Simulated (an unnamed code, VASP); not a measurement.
# Te2Mo in two plane-wave programs

Aim: how closely do two programs agree when they are given the same cell, functional and k mesh? The cell is taken from a series of runs on this material, whose earlier steps may have relaxed, scaled, displaced or heated it; both programs get it as it stands.

Main program and level: unnamed code; plane waves, with VASP 6.6.1 beside it; PBEsol.

**1. Starting point**

The cell holds 3 atoms: 1 Mo and 2 Te. Cell: a = 3.491 Å, b = 3.543 Å, c = 31.000 Å, α = 90.0°, β = 90.0°, γ = 119.5°. Vacuum lies along c.

**2. The unnamed code: zone-centre phonons, PBEsol, pair 1**

The unnamed code runs on its PAW soft_1 files.

Second derivatives magnify differences that forces hide, and they need a tight electronic threshold.

Input file input.yaml:

```yaml
crystal:
  lattice:
    - [3.4909760873, 0.0, 0.0]
    - [-1.7454880436, 3.0837394552, 0.0]
    - [0.0, 0.0, 31.0]
  atoms:
    - { symbol: Mo, position: [0.3343631011, 0.6687262023, 0.3225806452] }
    - { symbol: Te, position: [0.6661517827, 0.3323035655, 0.3803205025] }
    - { symbol: Te, position: [0.6661517827, 0.3323035655, 0.2648407879] }
  periodic: [true, true, false]
kpoints:
  mp_grid: { grid: [9, 9, 1] }
hamiltonian:
  xc: pbesol
  pseudopotentials: { kind: paw, paw: { folder: soft_1 }, xc_functional: pbe }
scf:
  occupations: { method: fixed }
output:
  eigenvalues: true
phonons:
  method: dfpt
```

On the command line:

```bash
$ dft run input.yaml --threads 4 --pin off --max-ram 16384MiB --backend cpu --events-out ev --progress --plain --runs-dir out
```

Numbers of over 12 decimals in the logs are rounded to 6 here.

Log:

```text
Warning: crystal.symmetry: narrowed to the stabiliser of the run's FFT grids — unitary ops 4 → 2. A phonons.method: dfpt run fills in the rows of the dynamical matrix that it does not solve by its symmetry operations, which is exact only for operations that map its FFT grids onto themselves: filled in by any other, the frequencies could depend on the order in which like atoms are typed, or, by more than the grids' own error, on where the crystal sits among the grids' points. Excluded: 2 operations. The run can therefore solve more perturbations, solve them on more k-points, or both, and cost more. [rest of the remark cut]
Engine: dft, aarch64-unknown-linux-gnu
Pseudopotentials: kind: paw
Pseudopotential: Mo, paw, valence charge 14, recommended cutoff 420 eV (normal), soft_1/Mo.paw
Pseudopotential: Te, paw, valence charge 16, recommended cutoff 420 eV (normal), soft_1/Te.paw
Functional definition: PBEsol
  exchange = pbesol_x
  correlation = pbesol_c
Crystal: 3 atoms, lattice volume = 333.723 Å³
Basis set: ecut = 420 eV, 6465 PW (Γ), exchange–correlation on 48×48×432 points (8 copies of the dense FFT grid, shifted against one another)
Bands: 28, of which v1, the nominal top of the filled ones, is band 23 counted from 1 (22 counted from 0)
Symmetry: 4 space group operations
k-points: 25 of 81 (irreducible under 2 space group operations, time reversal used)
Non-local potential: Mo, projectors of the file, l = 0: 3, l = 1: 2, l = 2: 2, l = 3: 1
Non-local potential: Te, projectors of the file, l = 0: 2, l = 1: 2, l = 2: 2, l = 3: 1
PAW form: soft (Blöchl's): semilocal exchange-correlation on the pseudo side does not see the compensation charge
PAW frozen core: Mo, regenerated for the run's functional, and the local potential with it (the file was generated under x = pbe(κ = 0.804, μ = 0.219515), c = pbe(β = 0.066725))
PAW frozen core: Te, regenerated for the run's functional, and the local potential with it (the file was generated under x = pbe(κ = 0.804, μ = 0.219515), c = pbe(β = 0.066725))
PAW one-centre angular grid: Mo, 590 points (default); XC on 64 Gauss nodes
PAW one-centre angular grid: Te, 590 points (default); XC on 64 Gauss nodes
Initial density: superposition of atomic densities (neutral atoms: chi_scale 0, normalization atom)
Initial wavefunctions: pseudopotential atomic-orbital guess
Functional: x = pbesol(κ = 0.804, μ = 0.123457), c = pbesol(β = 0.046)
SCF iter   1: F=—  HF=-18702.217719 eV  |F-HF|=—  |Δ(HF+E_count)|=         —  Δρ=2.42e-2  dr2=2.65e0  ethr=3.10e-3  ⟨swp⟩=7.6  Hψ=3616  notcnv=0  defer=70
preconditioner: auto → Resta (q_TF=auto, 1.961 Å⁻¹)  ε∞=2.2  [insulator: Δε(μ)=1.140 eV  Ē_g=7.754 eV  n_scr=18 (ndim 8)  ℏωp=8.6 eV  f_vac=0.744  ε∞_Penn≈2.2  vacuum switching on, ρ_ref=4.4e-3 e/Å³]
SCF iter   2: F=—  HF=-18701.782806 eV  |F-HF|=—  |Δ(HF+E_count)|=   4.35e-1  Δρ=1.44e-2  dr2=2.52e0  ethr=3.10e-3  ⟨swp⟩=4.0  Hψ=1705  notcnv=0  defer=74
SCF iter   3: F=—  HF=-18701.556925 eV  |F-HF|=—  |Δ(HF+E_count)|=   2.26e-1  Δρ=9.91e-3  dr2=5.97e-1  ethr=3.10e-3  ⟨swp⟩=4.0  Hψ=1198  notcnv=0  defer=69
SCF iter   4: F=—  HF=-18701.486011 eV  |F-HF|=—  |Δ(HF+E_count)|=   7.09e-2  Δρ=4.44e-3  dr2=9.20e-2  ethr=1.30e-3  ⟨swp⟩=2.6  Hψ=1116  notcnv=0  defer=72
SCF iter   5: F=—  HF=-18701.473797 eV  |F-HF|=—  |Δ(HF+E_count)|=   1.22e-2  Δρ=5.97e-4  dr2=8.39e-4  ethr=2.00e-4  ⟨swp⟩=3.2  Hψ=1145  notcnv=0  defer=75
SCF iter   6: F=—  HF=-18701.473813 eV  |F-HF|=—  |Δ(HF+E_count)|=   1.54e-5  Δρ=2.14e-4  dr2=2.06e-4  ethr=1.82e-6  ⟨swp⟩=4.2  Hψ=1651  notcnv=0  defer=75
SCF iter   7: F=—  HF=-18701.473808 eV  |F-HF|=—  |Δ(HF+E_count)|=   4.64e-6  Δρ=2.11e-5  dr2=2.37e-6  ethr=4.48e-7  ⟨swp⟩=3.0  Hψ=1036  notcnv=0  defer=74
SCF iter   8: F=—  HF=-18701.473899 eV  |F-HF|=—  |Δ(HF+E_count)|=   9.07e-5  Δρ=1.40e-5  dr2=1.05e-6  ethr=5.15e-9  ⟨swp⟩=4.1  Hψ=1584  notcnv=0  defer=74
SCF iter   9: F=—  HF=-18701.473899 eV  |F-HF|=—  |Δ(HF+E_count)|=   1.02e-7  Δρ=3.25e-6  dr2=4.77e-8  ethr=2.28e-9  ⟨swp⟩=2.5  Hψ=958  notcnv=0  defer=74
SCF iter  10: F=—  HF=-18701.473899 eV  |F-HF|=—  |Δ(HF+E_count)|=  9.46e-11  Δρ=7.03e-7  dr2=1.24e-9  ethr=1.04e-10  ⟨swp⟩=3.1  Hψ=1433  notcnv=0  defer=74
SCF iter  11: F=—  HF=-18701.473899 eV  |F-HF|=—  |Δ(HF+E_count)|=  3.82e-10  Δρ=2.72e-7  dr2=2.05e-10  ethr=2.70e-12  ⟨swp⟩=3.9  Hψ=1616  notcnv=0  defer=74
SCF iter  12: F=-18701.473899 eV  HF=-18701.473899 eV  |F-HF|=1.02e-10  |Δ(HF+E_count)|=  6.55e-11  Δρ=7.99e-8  dr2=1.37e-11  ethr=1.00e-12  ⟨swp⟩=28.2  Hψ=7496  notcnv=0
SCF 1 converged in 12 iterations: F = -18701.473899 eV  dr2 = 1.37e-11
  greatest PAW one-centre occupation: 0.998 electrons in one spin orbital (limit 2), on the Mo atom at site 0 (counted from 0), in its partial waves of l = 0
DFPT response loops at Γ: preconditioner auto → none (the input reference at scf.mixing.eps_inf says where Resta's filter doesn't serve); β = 0.50; Broyden in place of MSR1
SCF converged after 12 iterations
Free energy (F): -18701.473899 eV
Harris-Foulkes:  -18701.473899 eV  (|F-HF|=1.02e-10)
Internal energy: -18701.473899 eV  (E = F + TS)
E sigma→0 (E₀):  -18701.473899 eV
Fermi energy:    -4.966693 eV
--- Per-component energies (eV) ---
  E_band       = -1362.807893
  E_kinetic    = 768.673445
  E_local      = -109462.877243  (includes V_loc(G=0)·N_el)
  E_nonlocal   = 289.274159
  E_hartree    = 54210.743789
  E_xc         = -418.219021
  E_vxc        = -422.998493  (∫ρ·V_xc dr)
  E_paw        = -12343.444304  (= ΣΔE_a)
  E_vpaw       = -956.367163  (= ΣTr[D̂ρ^β])
  E_aug_tail   = 0.000222  (compensation charges beyond the density's cutoff)
  E_ewald      = 48253.416132
  E_core_change = 0.958922  (= ΣΔE_core)
  E_smearing   = -0.000000  (= −TS)
  E_closure    = -0.000000  (closes the sum)
  Σ components = -18701.473899   (vs F -18701.473899, Δ=0.00e0)
--- Band table (eV; the first three rows and the last of 25) ---
  k-point 0: bands = [... 19 lower, -6.5644, -5.9039, -5.7815, -5.4232, -1.8583 (-1.8583°), -1.7257 (-1.7257°), -1.5913 (-1.5913°), -1.3910, ... 1 higher]
  k-point 1: bands = [... 19 lower, -6.4236, -5.9901, -5.7587, -5.4543, -2.4595, -2.4389, -1.7418 (-1.7418°), -1.5852, ... 1 higher]
  k-point 2: bands = [... 19 lower, -6.4425, -6.0401, -5.9948, -5.6934, -3.3575, -2.7434, -2.4463, -1.3301, ... 1 higher]
  k-point 24: bands = [... 19 lower, -7.7949, -7.1631, -6.0961, -5.4257, -3.5807, -3.1244, -2.8506, -1.2921, ... 1 higher]
  ° read free of the cell's end (the report's vacuum.weakly_bound_levels)
--- Phonons (Γ-DFPT): 9 representative perturbations + reference, on 25 of 81 k-points (Σ response iterations 37) ---
  ASR residual: 1.421e-4 → 0.000e0 eV/Å²; symmetrization residual: 5.467e-5 eV/Å²
  The last average, over the group as it would stand without the narrowing to the FFT grids, took up to 1.283e-5 eV/Å² of the zone centre's force constants
  ASR residual per site (eV/Å²): 1.42e-4 6.64e-5 7.22e-5
  Γ frequencies (cm⁻¹): 0.00 0.00 0.00 117.44 117.94 173.07 235.74 237.86 293.79
  non-analytic LO–TO correction: not included (Born effective charges unavailable; polar crystals: no LO–TO splitting at Γ)
```

Run time: 72 s. Hardware: 4 threads of Arm Neoverse V1, shared host; peak memory 1.2 GiB.

In the SCF lines HF is the Harris–Foulkes energy and dr2 the Hartree energy of the density residual, in eV; the loop may stop once dr2 is under the threshold and the program's other checks hold. Hψ counts applications of the Hamiltonian.

(Part 1 of 3 ends here.)

[Lines on the potential files, build, host, timing and source positions are cut from VASP's logs without a mark.]

[Logs are printed without paths, hosts, clocks, repeated set-up lines and the standing remarks that a program may print on its own settings, such as how far it seeks lower states.]

[Hosts, paths, dates, database ids (printed as entryN), source tags and the programs' standing remarks are cut or masked in the printed files.]

[VASP runs that did not converge can be left out without a line of their own.]
